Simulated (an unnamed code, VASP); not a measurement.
# Cross-check of CsPbBr3 between VASP and the unnamed code, part 3 of 3

Aim: how closely do two programs agree when they are given the same cell, functional and k mesh? The cell is taken from a series of runs on this material, whose earlier steps may have relaxed, scaled, displaced or heated it; both programs get it as it stands.

VASP 6.6.1 and the unnamed code.

So far: Starting point; VASP: zone-centre phonons, LDA.

In doubt: the program warns that the response may not be converged on this k-mesh, which bears on the force constants and all frequencies.

### Step 3. The unnamed code: zone-centre phonons, LDA

Level of this step: the unnamed code beside VASP: Kohn-Sham DFT, plane waves, LDA (unnamed code).

Unnamed-code runs on norm-conserving files, of PseudoDojo where its log says so.

The same cell, functional (in two slightly different forms) and mesh now go to the unnamed code.

Contents of input.yaml:

```yaml
crystal:
  lattice:
    - [5.777009138, 0.0, 0.0]
    - [0.0, 5.777009138, 0.0]
    - [0.0, 0.0, 5.777009138]
  atoms:
    - { symbol: Cs, position: [0.0, 0.0, 0.0] }
    - { symbol: Pb, position: [0.5, 0.5, 0.5] }
    - { symbol: Br, position: [0.0, 0.5, 0.5] }
    - { symbol: Br, position: [0.5, 0.0, 0.5] }
    - { symbol: Br, position: [0.5, 0.5, 0.0] }
kpoints:
  mp_grid: { grid: [4, 4, 4] }
hamiltonian:
  xc: lda
  pseudopotentials: { kind: nc, accuracy: standard }
scf:
  occupations: { method: fixed }
output:
  eigenvalues: true
basis:
  ecutwfc: 653.073
phonons:
  method: dfpt
  dielectric: true
  rigid_motions: translations
  raman: true
```

The run is started by

```
> dft run input.yaml --threads 4 --pin off --max-ram 8192MiB --backend cpu --events-out ev --progress --plain --runs-dir out
```

The program printed:

```text
Warning: basis.ecutwfc = 653.073 eV is below the records' recommended 761.918815 eV, and the density's cutoff is lower with it unless basis.ecutrho_ratio is high enough to keep the records' density cutoff: compare with a run at a higher cutoff
Engine: dft, aarch64-unknown-linux-gnu
Pseudopotentials: kind: nc
Pseudopotential: Cs, nc, valence charge 9, recommended cutoff 653.07327 eV (normal), Cs.nc.paw (PseudoDojo's, or run here from an input of PseudoDojo's; its table is named by hamiltonian.pseudopotentials.accuracy)
Pseudopotential: Pb, nc, valence charge 14, recommended cutoff 761.918815 eV (normal), Pb.nc.paw (PseudoDojo's, or run here from an input of PseudoDojo's; its table is named by hamiltonian.pseudopotentials.accuracy)
Pseudopotential: Br, nc, valence charge 7, recommended cutoff 598.650497 eV (normal), Br.nc.paw (PseudoDojo's, or run here from an input of PseudoDojo's; its table is named by hamiltonian.pseudopotentials.accuracy)
Functional definition: SPW92
  exchange = slater_x
  correlation = pw_c
Crystal: 5 atoms, lattice volume = 192.801 Å³
Basis set: ecut = 653.073 eV, 7153 PW (Γ), exchange–correlation on 100×100×100 points (8 copies of the dense FFT grid, shifted against one another)
Bands: 27, of which v1, the nominal top of the filled ones, is band 22 counted from 1 (21 counted from 0)
Symmetry: 48 space group operations
k-points: 30 of 64 (irreducible under 2 space group operations, time reversal used)
Non-local potential: Cs, projectors of the file, l = 0: 2, l = 1: 2, l = 2: 2, l = 3: 2
Non-local potential: Pb, projectors of the file, l = 0: 2, l = 1: 2, l = 2: 2
Non-local potential: Br, projectors of the file, l = 0: 2, l = 1: 2, l = 2: 2
Initial density: superposition of atomic densities (chi_scale 0.1, normalization cell, long waves kept (reshape's long-wave potential 0.00 eV rms))
Initial wavefunctions: pseudopotential atomic-orbital guess
Functional: x = slater, c = lda
SCF iter   1: F=—  HF=-3845.414618 eV  |F-HF|=—  |Δ(HF+E_count)|=         —  Δρ=1.93e-2  dr2=2.19e0  ethr=3.10e-3  ⟨swp⟩=5.8  Hψ=3632  notcnv=0  defer=63
preconditioner: auto → Resta (q_TF=auto, 2.133 Å⁻¹)  ε∞=3.0  [insulator: Δε(μ)=1.024 eV  Ē_g=12.229 eV  n_scr=26 (ndim 8)  ℏωp=17.3 eV  f_vac=0.007  ε∞_Penn≈3.0]
SCF iter   2: F=—  HF=-3844.627723 eV  |F-HF|=—  |Δ(HF+E_count)|=   7.87e-1  Δρ=9.47e-3  dr2=7.07e-1  ethr=3.10e-3  ⟨swp⟩=2.9  Hψ=1569  notcnv=0  defer=53
SCF iter   3: F=—  HF=-3844.244396 eV  |F-HF|=—  |Δ(HF+E_count)|=   3.83e-1  Δρ=2.16e-3  dr2=2.33e-2  ethr=1.61e-3  ⟨swp⟩=3.3  Hψ=1786  notcnv=0  defer=79
SCF iter   4: F=—  HF=-3844.235927 eV  |F-HF|=—  |Δ(HF+E_count)|=   8.47e-3  Δρ=7.97e-4  dr2=1.65e-3  ethr=5.30e-5  ⟨swp⟩=2.9  Hψ=1433  notcnv=0  defer=86
SCF iter   5: F=—  HF=-3844.235851 eV  |F-HF|=—  |Δ(HF+E_count)|=   7.62e-5  Δρ=1.07e-4  dr2=1.90e-5  ethr=3.75e-6  ⟨swp⟩=2.0  Hψ=1518  notcnv=0  defer=87
SCF iter   6: F=—  HF=-3844.235865 eV  |F-HF|=—  |Δ(HF+E_count)|=   1.44e-5  Δρ=3.09e-5  dr2=1.89e-6  ethr=4.32e-8  ⟨swp⟩=2.3  Hψ=1457  notcnv=0  defer=84
SCF iter   7: F=—  HF=-3844.235542 eV  |F-HF|=—  |Δ(HF+E_count)|=   3.23e-4  Δρ=4.61e-6  dr2=3.62e-8  ethr=4.29e-9  ⟨swp⟩=2.0  Hψ=1415  notcnv=0  defer=79
SCF iter   8: F=—  HF=-3844.235542 eV  |F-HF|=—  |Δ(HF+E_count)|=   1.67e-8  Δρ=1.04e-6  dr2=2.97e-9  ethr=8.23e-11  ⟨swp⟩=2.2  Hψ=1446  notcnv=0  defer=79
SCF iter   9: F=-3844.235542 eV  HF=-3844.235542 eV  |F-HF|=3.46e-11  |Δ(HF+E_count)|=  3.14e-10  Δρ=1.12e-7  dr2=4.08e-11  ethr=1.00e-12  ⟨swp⟩=17.8  Hψ=7519  notcnv=0
SCF 1 converged in 9 iterations: F = -3844.235542 eV  dr2 = 4.08e-11
DFPT response loops at Γ: preconditioner auto → Resta (q_TF=auto, 2.133 Å⁻¹)  ε∞=7.1 (no band partly filled); β = 1.00, the filter's whole step (`scf.mixing.beta` (0.50) is not read by the response loops at its default; to damp them type it under 1.00, their step now; it binds the ground state too); Broyden in place of MSR1
── the response to a field inside a basis, on 8×8×8 k-points: an SCF that follows is theirs, and a resumed run solves both again ──
Bands: 23, of which v1, the nominal top of the filled ones, is band 22 counted from 1 (21 counted from 0)
k-points: 20
Initial density: handed on by an earlier stage of this run
Initial wavefunctions: pseudopotential atomic-orbital guess (no wavefunctions were taken with the density)
Eigensolver: Dense (20 Hₖ)
SCF iter   1: F=—  HF=-3844.268539 eV  |F-HF|=—  |Δ(HF+E_count)|=         —  Δρ=5.96e-4  dr2=7.58e-4  ethr=1.00e-1
preconditioner: auto → Resta (q_TF=auto, 2.133 Å⁻¹)  ε∞=3.3  [insulator: Δε(μ)=1.271 eV  Ē_g=11.402 eV  n_scr=26 (ndim 8)  ℏωp=17.3 eV  f_vac=0.036  ε∞_Penn≈3.3]
SCF iter   2: F=—  HF=-3844.268320 eV  |F-HF|=—  |Δ(HF+E_count)|=   2.19e-4  Δρ=2.69e-4  dr2=1.32e-4  ethr=1.72e-6
SCF iter   3: F=—  HF=-3844.268279 eV  |F-HF|=—  |Δ(HF+E_count)|=   4.07e-5  Δρ=4.50e-5  dr2=5.36e-6  ethr=2.99e-7
SCF iter   4: F=—  HF=-3844.268278 eV  |F-HF|=—  |Δ(HF+E_count)|=   1.49e-6  Δρ=5.70e-6  dr2=1.63e-7  ethr=1.22e-8
SCF iter   5: F=—  HF=-3844.268278 eV  |F-HF|=—  |Δ(HF+E_count)|=   4.70e-8  Δρ=1.35e-6  dr2=6.57e-9  ethr=3.71e-10
SCF iter   6: F=—  HF=-3844.268278 eV  |F-HF|=—  |Δ(HF+E_count)|=  2.59e-10  Δρ=4.60e-7  dr2=3.63e-10  ethr=1.49e-11
[...]
WARN: field response: ε∞ stands inside a basis, on 8×8×8 points; the force constants stand on the 4×4×4 k-mesh, whose period is 8.41 times the interband length at k = (-0.5000, -0.5000, -0.5000), direct gap 1.181 eV, under 14: take them and everything formed from them as unconverged, and compare with a denser kpoints.mp_grid
SCF converged after 9 iterations
Free energy (F): -3844.235542 eV
Harris-Foulkes:  -3844.235542 eV  (|F-HF|=3.46e-11)
Internal energy: -3844.235542 eV  (E = F + TS)
E sigma→0 (E₀):  -3844.235542 eV
Fermi energy:    4.246569 eV
--- Per-component energies (eV) ---
  E_band       = -231.748109
  E_kinetic    = 1438.011497
  E_local      = -2609.953125  (includes V_loc(G=0)·N_el)
  E_nonlocal   = -108.298042
  E_hartree    = 892.448990
  E_xc         = -1147.115452
  E_vxc        = -736.406357  (∫ρ·V_xc dr)
  E_ewald      = -2309.329409
  E_smearing   = -0.000000  (= −TS)
  E_closure    = 0.000000  (closes the sum)
  Σ components = -3844.235542   (vs F -3844.235542, Δ=0.00e0)
--- Band table (eV; the first three rows and the last of 30) ---
  k-point 0: bands = [... 18 lower, 1.8008, 1.9483, 1.9483, 1.9483, 6.7097, 7.8228, 7.8228, 8.6577, ... 1 higher]
  k-point 1: bands = [... 18 lower, 1.7253, 1.8757, 1.8757, 1.9773, 7.3484, 8.2086, 8.3186, 8.4714, ... 1 higher]
  k-point 2: bands = [... 18 lower, 1.6413, 1.8121, 1.8121, 2.6682, 6.5993, 8.2707, 8.8499, 8.9689, ... 1 higher]
  k-point 29: bands = [... 18 lower, 2.3500, 2.3500, 2.3500, 4.2466, 5.4271, 5.4271, 5.4271, 8.2525, ... 1 higher]
--- Phonons (Γ-DFPT): 4 representative perturbations + reference, on 30 of 64 k-points (Σ response iterations 14) ---
  k mesh reduced under 2 symmetry operations, with k and −k counted as one. Each operation leaves every solved perturbation unchanged. A smaller set is not considered because the run solves the response to a homogeneous field
  ASR residual: 1.921e-4 → 0.000e0 eV/Å²; symmetrization residual: 3.539e-5 eV/Å²
  ASR residual per site (eV/Å²): 1.92e-4 5.22e-5 5.52e-5 5.52e-5 5.52e-5
  Γ frequencies (cm⁻¹): -28.10 -28.10 -28.10 -23.92 -23.92 -23.92 0.00 0.00 0.00 24.03 24.03 24.03 115.32 115.32 115.32
  ε∞ (high-frequency dielectric tensor):
        5.314462    -0.000000    -0.000000
       -0.000000     5.314462     0.000000
       -0.000000     0.000000     5.314462
  softest optical mode at Γ: -28.10 cm⁻¹; the repairs (sum rule, projections) moved no ω² at Γ by more than (1.48 cm⁻¹)²
  Born effective charges Z* (e; rows j = field, columns β = displacement):
    site 0:
         1.34167    0.00000    0.00000
         0.00000    1.34167    0.00000
         0.00000    0.00000    1.34167
    site 1:
         4.36624    0.00000    0.00000
        -0.00000    4.36624    0.00000
         0.00000    0.00000    4.36624
    site 2:
        -4.26419   -0.00000    0.00000
         0.00000   -0.72186   -0.00000
         0.00000    0.00000   -0.72186
    site 3:
        -0.72186    0.00000    0.00000
         0.00000   -4.26419    0.00000
         0.00000    0.00000   -0.72186
    site 4:
        -0.72186   -0.00000    0.00000
         0.00000   -0.72186    0.00000
         0.00000    0.00000   -4.26419
  Z* charge neutrality: 1.001e-3 e pre-enforcement
  solved inside a basis spanned on kpoints, on 8×8×8 k-points transformed towards the longest dipole, which do not settle them: ε∞ is read to err by 5.8e-2, Z* by 1.6e-1 e (field_mesh: kpoints solves on kpoints); Z* is corrected for what the basis lacks
  Raman tensors (in the event stream and the table raman_tensors.tsv): an entry may err by 4.7e-2 Å², one of the second-order susceptibility by 4.5e-18 pm/V (basis, points and sum rule); their sum over the sites missed zero by 5.062e-19 Å² ahead of its enforcement
  optical modes at Γ without the LO–TO term, one row a degenerate level:
      ω (cm⁻¹)  modes    IR ((D/Å)²/amu)  static Raman (Å⁴/amu)  depolarisation
        -28.10      3             2.3383                 0.0000               —
        -23.92      3             0.0000                 0.0000               —
         24.03      3             0.0012                 0.0000               —
        115.32      3            21.6189                 0.0000               —
  optical modes at Γ + LO–TO along q̂ = [1.0000, 0.0000, 0.0000]:
      ω (cm⁻¹)  modes    IR ((D/Å)²/amu)  static Raman (Å⁴/amu)  depolarisation
        -28.10      2             1.5589                 0.0000               —
        -23.92      3             0.0000                 0.0000               —
         -5.20      1             0.1671                 0.0000               —
         24.03      2             0.0008                 0.0000               —
         24.05      1             0.0004                 0.0000               —
        115.32      2            14.4126                 0.0000               —
        170.76      1             7.8187                 0.0000               —
  optical modes at Γ + LO–TO along q̂ = [0.0000, 1.0000, 0.0000]:
      ω (cm⁻¹)  modes    IR ((D/Å)²/amu)  static Raman (Å⁴/amu)  depolarisation
        -28.10      2             1.5589                 0.0000               —
        -23.92      3             0.0000                 0.0000               —
         -5.20      1             0.1671                 0.0000               —
         24.03      2             0.0008                 0.0000               —
         24.05      1             0.0004                 0.0000               —
        115.32      2            14.4126                 0.0000               —
        170.76      1             7.8187                 0.0000               —
  optical modes at Γ + LO–TO along q̂ = [0.0000, 0.0000, 1.0000]:
      ω (cm⁻¹)  modes    IR ((D/Å)²/amu)  static Raman (Å⁴/amu)  depolarisation
        -28.10      2             1.5589                 0.0000               —
        -23.92      3             0.0000                 0.0000               —
         -5.20      1             0.1671                 0.0000               —
         24.03      2             0.0008                 0.0000               —
         24.05      1             0.0004                 0.0000               —
        115.32      2            14.4126                 0.0000               —
        170.76      1             7.8187                 0.0000               —
```

Elapsed: 4.4 min, on 4 threads of Arm Neoverse V2, shared host; peak memory 1.8 GiB.

The column dr2 measures how far the density is from self-consistency, as an energy; F and HF (Harris–Foulkes) agree once it is small.

### Step 4. Differences

Known differences besides the potentials themselves: the two LDA forms differ slightly; fixed occupations in the unnamed code, narrow Gaussian smearing in VASP; VASP's response is taken on the typed mesh, the unnamed code refines its own for the field response alone; the cutoff is 653.073 eV in the unnamed code and 500 eV in VASP; VASP's log shows a relativistic correction to its local exchange, the unnamed code's none; the unnamed code's log warns that its cutoff lies below the recommended one. Total energies have different zeros and are not compared.

The two programs side by side:

```csv
quantity,unnamed code,VASP,difference
ε∞ xx,5.31,7.97,-33.34 %
ε∞ yy,5.31,7.97,-33.34 %
ε∞ zz,5.31,7.97,-33.34 %
Born charge of Cs1 (mean of the diagonal) (e),1.34,1.57,-0.23
Born charge of Pb2 (mean of the diagonal) (e),4.37,4.51,-0.15
Born charge of Br3 (mean of the diagonal) (e),-1.90,-2.03,+0.13
"optical mode 1 to 3 (imaginary, printed as negative) (cm⁻¹)",-28.1,-27.4,-0.7
"optical mode 4 to 6 (imaginary, printed as negative) (cm⁻¹)",-23.9,-21.6,-2.4
optical mode 7 to 9 (cm⁻¹),24.0,22.7,+1.3
optical mode 10 to 12 (cm⁻¹),115.3,114.5,+0.76 %
```

Modes are paired by rising frequency, not by their patterns, so a pair may set unlike modes beside each other; they are those without the splitting of longitudinal modes.

### Step 5. Summary of results

| Quantity | Value |
| --- | --- |
| difference in ε∞ xx (zone-centre phonons, LDA) | -33 % |

In words: The difference in ε∞ xx is -33 % (zone-centre phonons, LDA), beyond the 5 % picked in this series as the mark of a large difference. What causes the difference of the zone-centre phonons, LDA pair stays open here; the unnamed code's own log doubts the convergence of this run. How closely two codes agree says nothing of how well the functional describes the real material.

### Correction: too coarse a k mesh for the dielectric tensor

The input and log of the run discussed here aren't shown above.

The dielectric tensor of VASP's phonon run of CsPbBr3 at LDA comes from a 4×4×4 mesh. It converges far more slowly with the k mesh than the energy does, because the transitions with the least energy weigh most and often lie in a small part of the zone. Only denser meshes can show how much.

The rerun has a denser mesh (without the modes, to save time). Changes to INCAR:

```diff
-IBRION = 8
```

KPOINTS:

```
Automatic mesh
0
Gamma
16 16 16
0 0 0
```

Before and after:

| run | k mesh | ε∞ xx | Born charge xx of the first Cs (e) | Born charge xx of the first Pb (e) |
| --- | --- | --- | --- | --- |
| first run | 4×4×4 | 7.973 | 1.572 | 4.513 |
| the same again | 4×4×4 | 7.973 | 1.572 | 4.514 |
| test | 6×6×6 | 6.147 | 1.394 | 4.421 |
| test | 8×8×8 | 5.634 | 1.353 | 4.401 |
| test | 12×12×12 | 5.401 | 1.340 | 4.398 |
| rerun | 16×16×16 | 5.369 | 1.339 | 4.399 |

The last two rows agree within 0.032 in ε∞ and 0.001 e, so these results are converged in this setting to about that. The first run was on 2 MPI ranks of AMD EPYC 9R45 (Zen 5), shared host. The new runs used another build of VASP 6.6.1, on 8 MPI ranks of AMD EPYC (Zen 3) in a virtual machine, shared host.

ε∞ xx goes from 7.973 to 5.369 (-32.7 %), the Born charge xx of the first Cs goes from 1.572 to 1.339 e (-14.8 %) and the Born charge xx of the first Pb goes from 4.513 to 4.399 e (-2.5 %). These values supersede the first ones. Other numbers and conclusions above still rest on the first settings, and may be off too.

Beside the unnamed code, whose run is unchanged and keeps its own mesh (differences are the unnamed code less VASP):

| quantity | unnamed code | VASP, first | VASP, rerun | difference, first | difference, rerun |
| --- | --- | --- | --- | --- | --- |
| ε∞ xx | 5.314 | 7.973 | 5.369 | -2.658 | -0.055 |
| mean Born charge of the first Cs (e) | 1.342 | 1.572 | 1.339 | -0.230 | +0.003 |
| mean Born charge of the first Pb (e) | 4.366 | 4.513 | 4.399 | -0.147 | -0.033 |
| mean Born charge of the first Br (e) | -1.903 | -2.028 | -1.912 | +0.126 | +0.010 |

The rerun lies closer to the unnamed code in every row, so VASP's set-up was at least part of the first difference there.

[Lines on the potential files, build, host, timing and source positions are cut from VASP's logs without a mark.]

[Logs are printed without paths, hosts, clocks, repeated set-up lines and the standing remarks that a program may print on its own settings, such as how far it seeks lower states.]

[Hosts, paths, dates, database ids (printed as entryN), source tags and the programs' standing remarks are cut or masked in the printed files.]

[VASP runs that did not converge can be left out without a line of their own.]
